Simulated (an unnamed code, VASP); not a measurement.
# Cross-check of Mo2C between VASP and the unnamed code

Aim: how closely do two programs agree when they are given the same cell, functional and k mesh? The structure shown is the start of the unnamed-code relaxation below; VASP solves that cell, so the two are compared at the walk's first step.

Calculated with the unnamed code; plane waves, with VASP 6.6.1 beside it; single point at PBEsol.

### 1. Set-up

The cell holds 3 atoms: 1 C and 2 Mo. Its edges and angles: a = 2.956 Å, b = 2.956 Å, c = 28.600 Å, α = 90.0°, β = 90.0°, γ = 120.0°. It derives from Mo2C. Vacuum lies along c.

### 2. The unnamed code: relaxation, PBEsol

The unnamed code runs on its PAW soft_1 files.

The two programs are compared at the cell with which this relaxation starts, whose forces are those of its first step.

The input, input.yaml:

```yaml
crystal:
  lattice:
    - [2.9555147615, 0.0, 0.0]
    - [-1.4777573808, 2.5595508647, 0.0]
    - [0.0, 0.0, 28.6]
  atoms:
    - { symbol: C, position: [0.0, 0.0, 0.3496503497] }
    - { symbol: Mo, position: [0.3333333333, 0.6666666667, 0.3905874797] }
    - { symbol: Mo, position: [0.6666666667, 0.3333333333, 0.3087132196] }
  periodic: [true, true, false]
kpoints:
  mp_grid: { grid: [18, 18, 1] }
hamiltonian:
  xc: pbesol
  pseudopotentials: { kind: paw, paw: { folder: soft_1 }, xc_functional: pbe }
scf:
  occupations: { method: methfessel_paxton, width: 0.2 }
output:
  forces: true
  stress: true
  eigenvalues: true
relax:
  adjacent_minimum: "off"
  f_tol: 0.001
  max_steps: 60
  cell: { stress_2d_tol: 0.002 }
```

Launch:

```console
$ dft run input.yaml --threads 8 --pin off --max-ram 16384MiB --backend cpu --events-out ev --progress --plain --runs-dir out
```

Some long numbers in the logs are rounded to 6 decimals here.

Output:

```text
Engine: dft, aarch64-unknown-linux-gnu
Pseudopotentials: kind: paw
Pseudopotential: C, paw, valence charge 4, recommended cutoff 420 eV (normal), soft_1/C.paw
Pseudopotential: Mo, paw, valence charge 14, recommended cutoff 420 eV (normal), soft_1/Mo.paw
Functional definition: PBEsol
  exchange = pbesol_x
  correlation = pbesol_c
Crystal: 3 atoms, lattice volume = 216.353 Å³
Basis set: ecut = 420 eV, 4151 PW (Γ), exchange–correlation on 40×40×384 points (8 copies of the dense FFT grid, shifted against one another)
Bands: 20, of which v1, the nominal top of the filled ones, is band 16 counted from 1 (15 counted from 0)
Symmetry: 12 space group operations
Space group: P-3m1 (ITA 164), of the structure as read, at distance tolerance 6.0e-5 Å
k-points: 37 of 324
Non-local potential: C, projectors of the file, l = 0: 2, l = 1: 2, l = 2: 1
Non-local potential: Mo, projectors of the file, l = 0: 3, l = 1: 2, l = 2: 2, l = 3: 1
PAW form: soft (Blöchl's): semilocal exchange-correlation on the pseudo side does not see the compensation charge
PAW frozen core: C, regenerated for the run's functional, and the local potential with it (the file was generated under x = pbe(κ = 0.804, μ = 0.219515), c = pbe(β = 0.066725))
PAW frozen core: Mo, regenerated for the run's functional, and the local potential with it (the file was generated under x = pbe(κ = 0.804, μ = 0.219515), c = pbe(β = 0.066725))
PAW one-centre angular grid: C, 110 points (default); XC on 64 Gauss nodes
PAW one-centre angular grid: Mo, 590 points (default); XC on 64 Gauss nodes
Initial density: superposition of atomic densities (neutral atoms: chi_scale 0, normalization atom)
Initial wavefunctions: pseudopotential atomic-orbital guess
Functional: x = pbesol(κ = 0.804, μ = 0.123457), c = pbesol(β = 0.046)
SCF iter   1: F=—  HF=-10044.210004 eV  |F-HF|=—  |Δ(HF+E_count)|=         —  Δρ=7.23e-2  dr2=2.21e1  ethr=3.10e-3  ⟨swp⟩=11.0  Hψ=6101  notcnv=0
preconditioner: auto → LDOS  [metal: Δε(μ)=0.070 eV  Ē_g=7.429 eV  σ=0.200 eV  W_gap=0.28  n_scr=18 (ndim 8)  ℏωp=10.1 eV  f_vac=0.747  D(μ)=2.93/eV (n_scr^D=14)  β→1.0]
SCF iter   2: F=—  HF=-10040.260833 eV  |F-HF|=—  |Δ(HF+E_count)|=    3.95e0  S|Δr|=    0.00e0  Δρ=3.74e-2  dr2=5.55e0  ethr=3.10e-3  ⟨swp⟩=5.2  Hψ=2699  notcnv=0
SCF iter   3: F=—  HF=-10039.196519 eV  |F-HF|=—  |Δ(HF+E_count)|=    1.06e0  S|Δr|=    0.00e0  Δρ=8.05e-3  dr2=2.60e-1  ethr=3.10e-3  ⟨swp⟩=5.1  Hψ=2808  notcnv=0  defer=1
SCF iter   4: F=—  HF=-10039.124893 eV  |F-HF|=—  |Δ(HF+E_count)|=   7.16e-2  S|Δr|=    0.00e0  Δρ=1.95e-3  dr2=8.66e-3  ethr=8.13e-4  ⟨swp⟩=3.3  Hψ=1913  notcnv=0  defer=1
SCF iter   5: F=—  HF=-10039.127780 eV  |F-HF|=—  |Δ(HF+E_count)|=   2.89e-3  S|Δr|=    0.00e0  Δρ=6.53e-4  dr2=7.44e-4  ethr=2.71e-5  ⟨swp⟩=3.5  Hψ=1742  notcnv=0  defer=1
SCF iter   6: F=—  HF=-10039.127744 eV  |F-HF|=—  |Δ(HF+E_count)|=   3.57e-5  S|Δr|=    0.00e0  Δρ=1.87e-4  dr2=6.95e-5  ethr=2.33e-6  ⟨swp⟩=4.2  Hψ=1805  notcnv=0  defer=1
SCF iter   7: F=—  HF=-10039.127929 eV  |F-HF|=—  |Δ(HF+E_count)|=   1.84e-4  S|Δr|=    0.00e0  Δρ=5.51e-5  dr2=8.48e-6  ethr=2.17e-7  ⟨swp⟩=3.9  Hψ=1915  notcnv=0  defer=1
SCF iter   8: F=—  HF=-10039.127927 eV  |F-HF|=—  |Δ(HF+E_count)|=   1.15e-6  S|Δr|=    0.00e0  Δρ=1.57e-5  dr2=6.03e-7  ethr=2.65e-8  ⟨swp⟩=3.9  Hψ=1693  notcnv=0  defer=1
SCF iter   9: F=-10039.127928 eV  HF=-10039.127928 eV  |F-HF|=1.91e-8  |Δ(HF+E_count)|=   1.87e-7  S|Δr|=    0.00e0  Δρ=3.74e-6  dr2=3.75e-8  ethr=3.13e-10  ⟨swp⟩=14.9  Hψ=6171  notcnv=0
SCF 1 converged in 9 iterations: F = -10039.127928 eV  dr2 = 3.75e-8
  greatest PAW one-centre occupation: 0.999 electrons in one spin orbital (limit 2), on the Mo atom at site 2 (counted from 0), in its partial waves of l = 0
relax step   1: F+E_penalty+E_count = -10039.12792761 eV  Δ(F+E_penalty+E_count) = +0.000e0 eV  max|allowed force component| = 1.557e-2 eV/Å  Δτ_max = 0.0000 Å  P = +0.034 N/m  Ω = 216.353 Å³  fix = [c, alpha, beta]  reactions: c +0.000 N/m  (9 SCF iters, dr2 threshold 1.00e-7 eV, accepted)
[...]
relax step   4: F+E_penalty+E_count = -10039.12795581 eV  Δ(F+E_penalty+E_count) = +1.439e-6 eV  max|allowed force component| = 3.145e-3 eV/Å  Δτ_max = 0.0003 Å  P = -0.023 N/m  Ω = 217.007 Å³  energy of the carried Pulay correction = -7.008e-5 eV  fix = [c, alpha, beta]  (5 SCF iters, dr2 threshold 4.98e-10 eV, rejected (line search))
[...]
relax step   5: F+E_penalty+E_count = -10039.12795770 eV  Δ(F+E_penalty+E_count) = -4.508e-7 eV  max|allowed force component| = 5.386e-4 eV/Å  Δτ_max = 0.0001 Å  P = -0.000 N/m  Ω = 216.995 Å³  energy of the carried Pulay correction = -6.884e-5 eV  fix = [c, alpha, beta]  reactions: c -0.000 N/m  (8 SCF iters, accepted)
[...]
relax step   6: F+E_penalty+E_count = -10039.12803507 eV  Δ(F+E_penalty+E_count) = -7.737e-5 eV  max|allowed force component| = 5.251e-4 eV/Å  Δτ_max = 0.0000 Å  P = +0.002 N/m  Ω = 216.995 Å³  fix = [c, alpha, beta]  reactions: c +0.000 N/m  stress off target by 1.53e-3 N/m on what of the cell is left free  SCF on the basis re-selected at this cell (its energy is not comparable with the rows above)  (7 SCF iters)
basis re-selected at this cell: Δ(F+E_penalty+E_count) = -7.737e-5 eV, ΔP = +0.002 N/m vs the last step (what re-selecting the basis moved, of the pressure what is left beyond the Pulay correction that the steps carried, after the strain that the cell walked since its last selection, with what the two solves' SCF thresholds leave and, on support functions, any second-order correction that the steps lacked; it is no m [...]
SCF converged after 7 iterations
Stability not checked: this state was not tested for a lower state beside it, because cold or Methfessel-Paxton smearing, or corrected tetrahedra, fill the levels in a way that the test cannot read (fill_not_monotonic; see scf.lower_state_search)
Free energy (F): -10039.128035 eV
Harris-Foulkes:  -10039.128035 eV  (|F-HF|=9.64e-11)
Internal energy: -10039.131505 eV  (E = F + TS)
E sigma→0 (E₀):  -10039.128902 eV
Entropy (-TS):   0.003470 eV (1.157 meV/atom)
Fermi energy:    -4.991429 eV
--- Per-component energies (eV) ---
  E_band       = -900.034077
  E_kinetic    = 931.051368
  E_local      = -72402.865999  (includes V_loc(G=0)·N_el)
  E_nonlocal   = 325.164555
  E_hartree    = 35535.150159
  E_xc         = -395.705217
  E_vxc        = -494.321749  (∫ρ·V_xc dr)
  E_paw        = -6404.711674  (= ΣΔE_a)
  E_vpaw       = -329.362719  (= ΣTr[D̂ρ^β])
  E_aug_tail   = 0.000125  (compensation charges beyond the density's cutoff)
  E_ewald      = 32372.345478
  E_core_change = 0.439700  (= ΣΔE_core)
  E_smearing   = 0.003470  (= −TS)
  E_closure    = 0.000000  (closes the sum)
  Σ components = -10039.128035   (vs F -10039.128035, Δ=0.00e0)
--- Forces (eV/Å), atoms counted from 1 ---
  atom   1  C     -0.00000000    -0.00000000     0.00000000
  atom   2  Mo     0.00000000    -0.00000000     0.00052514
  atom   3  Mo    -0.00000000     0.00000000    -0.00052514
  max |Σ_I F_I| component: 2.78e-17 eV/Å
--- 2D stress c σ (N/m, compression-positive) ---
        0.001532       0.000000       0.000000
        0.000000       0.001532       0.000000
        0.000000       0.000000       0.000000
  P = ½ c Tr σ = 0.0015 N/m
--- Band table (eV; the first three rows and the last of 37) ---
  k-point 0: bands = [... 12 lower, -7.1661, -6.3893, -6.3893, -5.7051, -5.6412, -4.7848, -4.7848, -3.6857]
  k-point 1: bands = [... 12 lower, -7.1479, -6.5604, -6.3183, -5.7579, -5.5887, -4.8283, -4.8046, -3.6144]
  k-point 2: bands = [... 12 lower, -7.1634, -6.8554, -6.1143, -6.0345, -5.4768, -4.8820, -4.7041, -3.4627]
  k-point 36: bands = [... 12 lower, -6.8850, -6.7271, -6.7271, -5.4396, -3.7846, -3.7846, -2.1801, -2.1801]
--- Relaxed structure (5 steps of the walk, 4 accepted, 1 SCFs on fresh bases) ---
  F+E_penalty+E_count = -10039.12803507 eV   max|allowed force component| = 5.251e-4 eV/Å   (the final SCF, on the basis selected at the relaxed cell)
  cell:  # Å, volume = 216.9953 Å³
    - [2.959899, 2.8910214365935763e-11, 0]
    - [-1.479949, 2.563348, 0]
    - [0, 0, 28.6]
  atoms:
    - { symbol: C, position: [0, 0, 0.349650] }
    - { symbol: Mo, position: [0.333333, 0.666667, 0.390416] }
    - { symbol: Mo, position: [0.666667, 0.333333, 0.308884] }
```

It took 8.6 s on 8 threads of Arm Neoverse V2, shared host; peak memory 0.68 GiB.

In the SCF lines HF is the Harris–Foulkes energy and dr2 the Hartree energy of the density residual, in eV; the loop may stop once dr2 is under the threshold and the program's other checks hold. Hψ counts applications of the Hamiltonian.

### 3. VASP: single point, PBEsol, start cell

The same cell, functional, mesh and smearing now go to VASP, with its own data sets.

Lines of VASP's logs that name or quote its potential files are left out.

The input, INCAR:

```
SYSTEM = Mo2C
PREC = Accurate
ENCUT = 520
EDIFF = 1E-06
NELM = 120
ISMEAR = 1
SIGMA = 0.2
LREAL = .FALSE.
ALGO = Normal
GGA = PS
NBANDS = 22
LASPH = .TRUE.
LORBIT = 11
LWAVE = .FALSE.
LCHARG = .FALSE.
ISIF = 2
LDIPOL = .TRUE.
IDIPOL = 3
DIPOL = 0.5 0.5 0.35
LVHAR = .TRUE.
GGA_COMPAT = .FALSE.
NELMDL = -8
KPAR = 2
```

The input, POSCAR:

```
Mo2C
1.0
    2.9555150000      0.0000000000      0.0000000000
   -1.4777570000      2.5595510000      0.0000000000
    0.0000000000      0.0000000000     28.6000000000
C Mo
1 2
Direct
    0.0000000000      0.0000000000      0.3496503497
    0.3333331554      0.6666665364      0.3905874825
    0.6666665062      0.3333334636      0.3087132168
```

The input, KPOINTS:

```
Automatic mesh
0
Gamma
18 18 1
0 0 0
```

PAW data sets: C and Mo_sv (PBE family, release 64).

Launch:

```console
$ mpirun -np 2 vasp_std
```

Output:

```text
[banner, memory and clock lines left out]
running    2 mpi-ranks, on    1 nodes
 distrk:  each k-point on    1 cores,    2 groups
 distr:  one band on    1 cores,    1 groups

 POSCAR found type information on POSCAR C Mo
 POSCAR found :  2 types and       3 ions
|                                                                             |
|               ----> ADVICE to this user running VASP <----                  |
|                                                                             |
|     You enforced a specific xc type in the INCAR file but a different       |
|     [... a line on the potential file left out ...]
|     I HOPE YOU KNOW WHAT YOU ARE DOING!                                     |
|                                                                             |

 LDA part: xc-table for (Slater+PW92), standard interpolation
 POSCAR, INCAR and KPOINTS ok, starting setup
 FFT: planning ... GRIDC
 FFT: planning ... GRID_SOFT
 FFT: planning ... GRID
 WAVECAR not read
 entering main loop
       N       E                     dE             d eps       ncg     rms          rms(c)
DAV:   1     0.251922068776E+03    0.25192E+03   -0.18468E+04  2228   0.116E+03
DAV:   2    -0.214292054111E+02   -0.27335E+03   -0.26426E+03  2184   0.318E+02
DAV:   3    -0.354023523932E+02   -0.13973E+02   -0.13355E+02  2020   0.639E+01
DAV:   4    -0.358628368295E+02   -0.46048E+00   -0.45185E+00  2106   0.105E+01
DAV:   5    -0.358753015151E+02   -0.12465E-01   -0.12452E-01  2004   0.151E+00
DAV:   6    -0.358759123694E+02   -0.61085E-03   -0.61079E-03  2234   0.271E-01
DAV:   7    -0.358759204899E+02   -0.81206E-05   -0.81206E-05  2038   0.286E-02
DAV:   8    -0.358759205935E+02   -0.10359E-06   -0.10344E-06  1572   0.357E-03    0.376E+01
DAV:   9    -0.308874785799E+02    0.49884E+01   -0.26964E+01  1754   0.340E+01    0.695E+00
DAV:  10    -0.307024181879E+02    0.18506E+00   -0.13007E+00  1802   0.852E+00    0.492E+00
DAV:  11    -0.306545137783E+02    0.47904E-01   -0.19245E-01  2012   0.256E+00    0.434E-01
DAV:  12    -0.306512741863E+02    0.32396E-02   -0.15400E-02  1942   0.670E-01    0.202E-01
DAV:  13    -0.306510203694E+02    0.25382E-03   -0.19157E-03  2048   0.346E-01    0.745E-02
DAV:  14    -0.306512804260E+02   -0.26006E-03   -0.20306E-04  2074   0.727E-02    0.434E-02
[...]
DAV:  18    -0.306525289031E+02   -0.13249E-03   -0.10486E-05  1776   0.161E-02    0.628E-03
DAV:  19    -0.306525798219E+02   -0.50919E-04   -0.76461E-06  1614   0.870E-03    0.240E-03
DAV:  20    -0.306526154292E+02   -0.35607E-04   -0.30594E-06  1552   0.392E-03    0.145E-03
DAV:  21    -0.306526267766E+02   -0.11347E-04   -0.19331E-07  1272   0.120E-03    0.587E-04
DAV:  22    -0.306526467844E+02   -0.20008E-04   -0.85670E-07  1294   0.188E-03    0.384E-04
DAV:  23    -0.306526518393E+02   -0.50548E-05   -0.16589E-07  1210   0.119E-03    0.217E-04
DAV:  24    -0.306526546562E+02   -0.28170E-05   -0.10375E-07  1202   0.500E-04    0.120E-04
DAV:  25    -0.306526552170E+02   -0.56081E-06   -0.18271E-08  1186   0.426E-04
   1 F= -.30652655E+02 E0= -.30654193E+02  d E =0.461327E-02
```

Hardware: 2 MPI ranks of Intel Xeon Platinum 8259CL at 2.50GHz (Skylake/Cascade Lake), shared host.

Parts of OUTCAR (step 3):

```text
ion  position               nearest neighbor table
   1  0.000  0.000  0.350-   2 2.07   3 2.07   2 2.07   3 2.07   2 2.07   3 2.07
   2  0.333  0.667  0.391-   1 2.07   1 2.07   1 2.07   3 2.90   3 2.90   3 2.90
   3  0.667  0.333  0.309-   1 2.07   1 2.07   1 2.07   2 2.90   2 2.90   2 2.90

  LATTYP: Found a hexagonal cell.
 ALAT       =     2.9555150000
 C/A-ratio  =     9.6768245128

 Subroutine GETGRP returns: Found 12 space group operations
 (whereof  6 operations were pure point group operations)

The static configuration has the point symmetry C_3v.
 The point group associated with its full space group is D_3d.

 Found     37 irreducible k-points:

   k-points           NKPTS =     37   k-points in BZ     NKDIM =     37   number of bands    NBANDS=     22

   dimension x,y,z NGX =    24 NGY =   24 NGZ =  216
   dimension x,y,z NGXF=    48 NGYF=   48 NGZF=  432

   ENCUT  =  520.0 eV  38.22 Ry    6.18 a.u.   5.50  5.50 53.18*2*pi/ulx,y,z

   NELECT =      32.0000    total number of electrons

 k-points in reciprocal lattice and weights: Automatic mesh
   0.00000000  0.00000000  0.00000000       0.003
   0.05555556 -0.00000000  0.00000000       0.019
   0.11111111 -0.00000000  0.00000000       0.019
   0.16666667 -0.00000000  0.00000000       0.019
   0.22222222 -0.00000000  0.00000000       0.019
   0.27777778  0.00000000  0.00000000       0.019
   0.33333333  0.00000000  0.00000000       0.019
   0.38888889 -0.00000000  0.00000000       0.019
   0.44444444 -0.00000000  0.00000000       0.019
[...]
0.33333333  0.27777778  0.00000000       0.037
   0.33333333  0.33333333  0.00000000       0.006

 dipolmoment           0.000000      0.000000      0.000000 electrons x Angstroem

 average (electrostatic) potential at core
       1 -57.7757       2 -83.7335       3 -83.7335

 E-fermi :  -2.0116

 k-point     1 :       0.0000    0.0000    0.0000
  band No.  band energies     occupation
    ...
     13      -4.2245      2.00000
     14      -3.3916      2.00000
     15      -3.3916      2.00000
     16      -2.7175      2.00001
     17      -2.6489      2.00006
     18      -1.7902     -0.06595
     19      -1.7902     -0.06595
     20      -0.7057     -0.00000
     21      -0.7057     -0.00000
     22       1.1552     -0.00000

 k-point     2 :       0.0556   -0.0000    0.0000
  band No.  band energies     occupation
    ...
     13      -4.2044      2.00000
     14      -3.5636      2.00000
     15      -3.3195      2.00000
     16      -2.7733      2.00000
     17      -2.5974      2.00028
     18      -1.8353     -0.01618
     19      -1.8105     -0.05138
     20      -0.6335     -0.00000
     21      -0.6282     -0.00000
     22       1.3652     -0.00000

 k-point     3 :       0.1111   -0.0000    0.0000
  band No.  band energies     occupation
    ...
     13      -4.2070      2.00000
     14      -3.8689      2.00000
     15      -3.1124      2.00000
     16      -3.0537      2.00000
     17      -2.4893      2.00376
     18      -1.8919      0.16111
     19      -1.7117     -0.05532
     20      -0.4808     -0.00000
     21      -0.4130     -0.00000
     22       1.8506     -0.00000

  Total        0.1254802      0.1254802      0.0269449      0.0000000     -0.0000000      0.0000000
  in kB        0.9292294      0.9292293      0.1995376      0.0000002     -0.0000000      0.0000000
  external PRESSURE =       0.6859988 kB  Pullay stress =       0.0000000 kB

  energy-cutoff  :      520.00
  volume of cell :      216.35
      direct lattice vectors                 reciprocal lattice vectors
     2.955515000  0.000000000  0.000000000     0.338350507  0.195346696  0.000000000
    -1.477757000  2.559551000  0.000000000     0.000000000  0.390693524  0.000000000
     0.000000000  0.000000000 28.600000000     0.000000000  0.000000000  0.034965035

 POSITION                                       TOTAL-FORCE (eV/Angst)
 -----------------------------------------------------------------------------------
      0.00000      0.00000     10.00000         0.000000      0.000000      0.000000
     -0.00000      1.70637     11.17080        -0.000000      0.000000      0.020270
      1.47776      0.85318      8.82920         0.000000     -0.000000     -0.020270
 -----------------------------------------------------------------------------------
    total drift:                                0.001713      0.000000      0.000035

  FREE ENERGIE OF THE ION-ELECTRON SYSTEM (eV)
  ---------------------------------------------------
  free  energy   TOTEN  =       -30.6526552170 eV

  energy  without entropy=      -30.6572684919  energy(sigma->0) =      -30.65419298

 vacuum level on the upper side and lower side of the slab         2.988         2.988

 total charge
# of ion       s       p       d       tot
------------------------------------------
    1        0.896   1.576   0.000   2.473
    2        2.321   6.214   4.005  12.539
    3        2.321   6.214   4.005  12.539
--------------------------------------------------
tot          5.538  14.003   8.010  27.551

[... 3 further parts left out ...]
```

The run ends at a pressure of 0.07 GPa, with forces up to 0.020 eV/Å.

### 4. Side by side

Known differences besides the potentials themselves: the unnamed code cuts the interaction across the vacuum, VASP repeats the sheet with a dipole correction; the cutoff is 420 eV in the unnamed code and 520 eV in VASP; the unnamed code makes its cores anew for this functional, VASP keeps those of its PBE data sets. Total energies have different zeros and are not compared.

At this near-relaxed geometry the largest component of a force difference is 36 meV/Å. With vacuum in the cell, a pressure given here is an average over mostly empty space and none of the material.

### 5. Summary of results

```
r.m.s. force difference (single point, PBEsol, start cell) : 17 meV/Å
```

The r.m.s. force difference is 17 meV/Å (single point, PBEsol, start cell), beyond the 12 meV/Å picked in this series as the mark of a large difference. What causes the difference of the single point, PBEsol, start cell pair stays open here. 2 further runs of this series are not shown here. How closely two codes agree says nothing of how well the functional describes the real material.

[Lines on the potential files, build, host, timing and source positions are cut from VASP's logs without a mark.]

[Logs are printed without paths, hosts, clocks, repeated set-up lines and the standing remarks that a program may print on its own settings, such as how far it seeks lower states.]

[Hosts, paths, dates, database ids (printed as entryN), source tags and the programs' standing remarks are cut or masked in the printed files.]
